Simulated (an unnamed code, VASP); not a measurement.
# TeMoS: VASP beside the unnamed code

Aim: how closely do two programs agree when they are given the same cell, functional and k mesh? The cell is taken from a series of runs on this material, whose earlier steps may have relaxed, scaled, displaced or heated it; both programs get it as it stands.

Calculated with the unnamed code; plane waves, with VASP 6.6.1 beside it; PBEsol.

**1. The structure**

The cell holds 3 atoms: 1 Mo, 1 S and 1 Te. Its edges and angles: a = 3.347 Å, b = 3.347 Å, c = 30.400 Å, α = 90.0°, β = 90.0°, γ = 120.0°. Vacuum lies along c.

**2. The unnamed code: zone-centre phonons, PBEsol**

The unnamed code runs on its PAW soft_1 files.

Second derivatives magnify differences that forces hide, and they need a tight electronic threshold.

Contents of input.yaml:

```yaml
crystal:
  lattice:
    - [3.3474663052, 0.0, 0.0]
    - [-1.6737331526, 2.8989908586, 0.0]
    - [0.0, 0.0, 30.4]
  atoms:
    - { symbol: Mo, position: [0.3333333333, 0.6666666667, 0.3325229114] }
    - { symbol: S, position: [0.6666666667, 0.3333333333, 0.380462045] }
    - { symbol: Te, position: [0.6666666667, 0.3333333333, 0.2705676752] }
  periodic: [true, true, false]
kpoints:
  mp_grid: { grid: [9, 9, 1] }
hamiltonian:
  xc: pbesol
  pseudopotentials: { kind: paw, paw: { folder: soft_1 }, xc_functional: pbe }
scf:
  occupations: { method: fixed }
output:
  eigenvalues: true
phonons:
  method: dfpt
```

Started as:

```bash
$ dft run input.yaml --threads 4 --pin off --max-ram 16384MiB --backend cpu --events-out ev --progress --plain --runs-dir out
```

Numbers of over 12 decimals in the logs are rounded to 6 here.

Log:

```text
Engine: dft, x86_64-unknown-linux-gnu
Pseudopotentials: kind: paw
Pseudopotential: Mo, paw, valence charge 14, recommended cutoff 420 eV (normal), soft_1/Mo.paw
Pseudopotential: S, paw, valence charge 6, recommended cutoff 420 eV (normal), soft_1/S.paw
Pseudopotential: Te, paw, valence charge 16, recommended cutoff 420 eV (normal), soft_1/Te.paw
Functional definition: PBEsol
  exchange = pbesol_x
  correlation = pbesol_c
Crystal: 3 atoms, lattice volume = 295.010 Å³
Basis set: ecut = 420 eV, 5825 PW (Γ), exchange–correlation on 48×48×432 points (8 copies of the dense FFT grid, shifted against one another)
Bands: 22, of which v1, the nominal top of the filled ones, is band 18 counted from 1 (17 counted from 0)
Symmetry: 6 space group operations
k-points: 25 of 81 (irreducible under 2 space group operations, time reversal used)
Non-local potential: Mo, projectors of the file, l = 0: 3, l = 1: 2, l = 2: 2, l = 3: 1
Non-local potential: S, projectors of the file, l = 0: 2, l = 1: 2, l = 2: 1
Non-local potential: Te, projectors of the file, l = 0: 2, l = 1: 2, l = 2: 2, l = 3: 1
PAW form: soft (Blöchl's): semilocal exchange-correlation on the pseudo side does not see the compensation charge
PAW frozen core: Mo, regenerated for the run's functional, and the local potential with it (the file was generated under x = pbe(κ = 0.804, μ = 0.219515), c = pbe(β = 0.066725))
PAW frozen core: S, regenerated for the run's functional, and the local potential with it (the file was generated under x = pbe(κ = 0.804, μ = 0.219515), c = pbe(β = 0.066725))
PAW frozen core: Te, regenerated for the run's functional, and the local potential with it (the file was generated under x = pbe(κ = 0.804, μ = 0.219515), c = pbe(β = 0.066725))
PAW one-centre angular grid: Mo, 590 points (default); XC on 64 Gauss nodes
PAW one-centre angular grid: S, 110 points (default); XC on 64 Gauss nodes
PAW one-centre angular grid: Te, 590 points (default); XC on 64 Gauss nodes
Initial density: superposition of atomic densities (neutral atoms: chi_scale 0, normalization atom)
Initial wavefunctions: pseudopotential atomic-orbital guess
Functional: x = pbesol(κ = 0.804, μ = 0.123457), c = pbesol(β = 0.046)
SCF iter   1: F=—  HF=-12686.816390 eV  |F-HF|=—  |Δ(HF+E_count)|=         —  Δρ=3.16e-2  dr2=5.20e0  ethr=3.10e-3  ⟨swp⟩=7.9  Hψ=3409  notcnv=0  defer=43
preconditioner: auto → Resta (q_TF=auto, 1.921 Å⁻¹)  ε∞=2.3  [insulator: Δε(μ)=1.385 eV  Ē_g=8.072 eV  n_scr=18 (ndim 8)  ℏωp=9.2 eV  f_vac=0.752  ε∞_Penn≈2.3  vacuum switching on, ρ_ref=4.7e-3 e/Å³]
SCF iter   2: F=—  HF=-12686.299421 eV  |F-HF|=—  |Δ(HF+E_count)|=   5.17e-1  Δρ=2.16e-2  dr2=5.87e0  ethr=3.10e-3  ⟨swp⟩=4.8  Hψ=1714  notcnv=0  defer=48
SCF iter   3: F=—  HF=-12685.691258 eV  |F-HF|=—  |Δ(HF+E_count)|=   6.08e-1  Δρ=9.06e-3  dr2=4.17e-1  ethr=3.10e-3  ⟨swp⟩=4.7  Hψ=1364  notcnv=0  defer=44
SCF iter   4: F=—  HF=-12685.649708 eV  |F-HF|=—  |Δ(HF+E_count)|=   4.16e-2  Δρ=5.01e-3  dr2=2.75e-1  ethr=1.16e-3  ⟨swp⟩=4.2  Hψ=978  notcnv=0  defer=48
SCF iter   5: F=—  HF=-12685.624604 eV  |F-HF|=—  |Δ(HF+E_count)|=   2.51e-2  Δρ=2.04e-3  dr2=1.29e-2  ethr=7.64e-4  ⟨swp⟩=3.0  Hψ=819  notcnv=0  defer=48
SCF iter   6: F=—  HF=-12685.625697 eV  |F-HF|=—  |Δ(HF+E_count)|=   1.09e-3  Δρ=8.40e-4  dr2=2.69e-3  ethr=3.58e-5  ⟨swp⟩=3.6  Hψ=1242  notcnv=0  defer=50
SCF iter   7: F=—  HF=-12685.625643 eV  |F-HF|=—  |Δ(HF+E_count)|=   5.44e-5  Δρ=3.95e-4  dr2=7.76e-4  ethr=7.49e-6  ⟨swp⟩=3.4  Hψ=1169  notcnv=0  defer=50
SCF iter   8: F=—  HF=-12685.625530 eV  |F-HF|=—  |Δ(HF+E_count)|=   1.12e-4  Δρ=1.11e-4  dr2=6.50e-5  ethr=2.16e-6  ⟨swp⟩=3.1  Hψ=1050  notcnv=0  defer=50
SCF iter   9: F=—  HF=-12685.625529 eV  |F-HF|=—  |Δ(HF+E_count)|=   7.68e-7  Δρ=3.45e-5  dr2=5.74e-6  ethr=1.80e-7  ⟨swp⟩=3.3  Hψ=1093  notcnv=0  defer=50
SCF iter  10: F=—  HF=-12685.625530 eV  |F-HF|=—  |Δ(HF+E_count)|=   4.47e-7  Δρ=1.35e-5  dr2=6.49e-7  ethr=1.59e-8  ⟨swp⟩=2.9  Hψ=1061  notcnv=0  defer=49
SCF iter  11: F=—  HF=-12685.625521 eV  |F-HF|=—  |Δ(HF+E_count)|=   8.68e-6  Δρ=2.65e-6  dr2=4.82e-8  ethr=1.80e-9  ⟨swp⟩=3.2  Hψ=1197  notcnv=0  defer=48
SCF iter  12: F=—  HF=-12685.625521 eV  |F-HF|=—  |Δ(HF+E_count)|=   1.07e-8  Δρ=7.78e-7  dr2=2.31e-9  ethr=1.34e-10  ⟨swp⟩=4.2  Hψ=1310  notcnv=0  defer=45
SCF iter  13: F=—  HF=-12685.625521 eV  |F-HF|=—  |Δ(HF+E_count)|=  2.33e-10  Δρ=3.94e-7  dr2=2.54e-9  ethr=6.42e-12  ⟨swp⟩=3.3  Hψ=1211  notcnv=0  defer=44
SCF iter  14: F=—  HF=-12685.625521 eV  |F-HF|=—  |Δ(HF+E_count)|=  1.89e-10  Δρ=1.84e-7  dr2=1.28e-9  ethr=6.42e-12  ⟨swp⟩=3.3  Hψ=991  notcnv=0  defer=44
SCF iter  15: F=-12685.625521 eV  HF=-12685.625521 eV  |F-HF|=8.73e-11  |Δ(HF+E_count)|=  4.73e-11  Δρ=4.78e-8  dr2=6.89e-11  ethr=1.00e-12  ⟨swp⟩=19.6  Hψ=6175  notcnv=0
SCF 1 converged in 15 iterations: F = -12685.625521 eV  dr2 = 6.89e-11
  greatest PAW one-centre occupation: 0.999 electrons in one spin orbital (limit 2), on the Mo atom at site 0 (counted from 0), in its partial waves of l = 0
DFPT response loops at Γ: preconditioner auto → none (the input reference at scf.mixing.eps_inf says where Resta's filter doesn't serve); β = 0.50; Broyden in place of MSR1
SCF converged after 15 iterations
Free energy (F): -12685.625521 eV
Harris-Foulkes:  -12685.625521 eV  (|F-HF|=8.73e-11)
Internal energy: -12685.625521 eV  (E = F + TS)
E sigma→0 (E₀):  -12685.625521 eV
Fermi energy:    -5.151121 eV
--- Per-component energies (eV) ---
  E_band       = -975.809563
  E_kinetic    = 701.151748
  E_local      = -75555.336244  (includes V_loc(G=0)·N_el)
  E_nonlocal   = 254.269301
  E_hartree    = 37298.009848
  E_xc         = -384.874157
  E_vxc        = -403.869669  (∫ρ·V_xc dr)
  E_paw        = -8340.991951  (= ΣΔE_a)
  E_vpaw       = -568.044419  (= ΣTr[D̂ρ^β])
  E_aug_tail   = 0.000131  (compensation charges beyond the density's cutoff)
  E_ewald      = 33341.499743
  E_core_change = 0.646061  (= ΣΔE_core)
  E_smearing   = -0.000000  (= −TS)
  E_closure    = 0.000000  (closes the sum)
  Σ components = -12685.625521   (vs F -12685.625521, Δ=0.00e0)
--- Band table (eV; the first three rows and the last of 25) ---
  k-point 0: bands = [... 14 lower, -7.7285, -6.2783, -6.2783, -5.1511, -2.6495, -2.6495, -1.5768, -1.5768]
  k-point 1: bands = [... 14 lower, -7.6301, -6.5024, -6.4190, -5.2327, -2.8728, -2.5756, -2.5399, -1.7841]
  k-point 2: bands = [... 14 lower, -7.9364, -6.9452, -6.5000, -5.7015, -3.7097, -2.9186, -2.6764, -1.7104]
  k-point 24: bands = [... 14 lower, -8.4830, -7.8471, -6.8459, -5.8588, -3.9605, -3.3707, -2.6137, -1.5388]
--- Phonons (Γ-DFPT): 6 representative perturbations + reference, on 25 of 81 k-points (Σ response iterations 24) ---
  k mesh reduced under 2 symmetry operations, with k and −k counted as one. Each operation leaves every solved perturbation unchanged. A smaller set is not used because it would not reduce the number of displacements times k-points to solve
  ASR residual: 5.863e-5 → 0.000e0 eV/Å²; symmetrization residual: 2.447e-5 eV/Å²
  ASR residual per site (eV/Å²): 3.82e-5 3.34e-5 5.86e-5
  Γ frequencies (cm⁻¹): 0.00 0.00 0.00 161.92 161.92 231.92 332.39 332.39 411.91
  non-analytic LO–TO correction: not included (Born effective charges unavailable; polar crystals: no LO–TO splitting at Γ)
```

Wall time 18 s (4 threads of Intel Xeon 6975P-C (Granite Rapids), shared host); peak memory 1.1 GiB.

The column dr2 measures how far the density is from self-consistency, as an energy; F and HF (Harris–Foulkes) agree once it is small.

(Continued in part 2 of 2.)

[Lines on the potential files, build, host, timing and source positions are cut from VASP's logs without a mark.]

[Logs are printed without paths, hosts, clocks, repeated set-up lines and the standing remarks that a program may print on its own settings, such as how far it seeks lower states.]

[Hosts, paths, dates, database ids (printed as entryN), source tags and the programs' standing remarks are cut or masked in the printed files.]

[VASP runs that did not converge can be left out without a line of their own.]
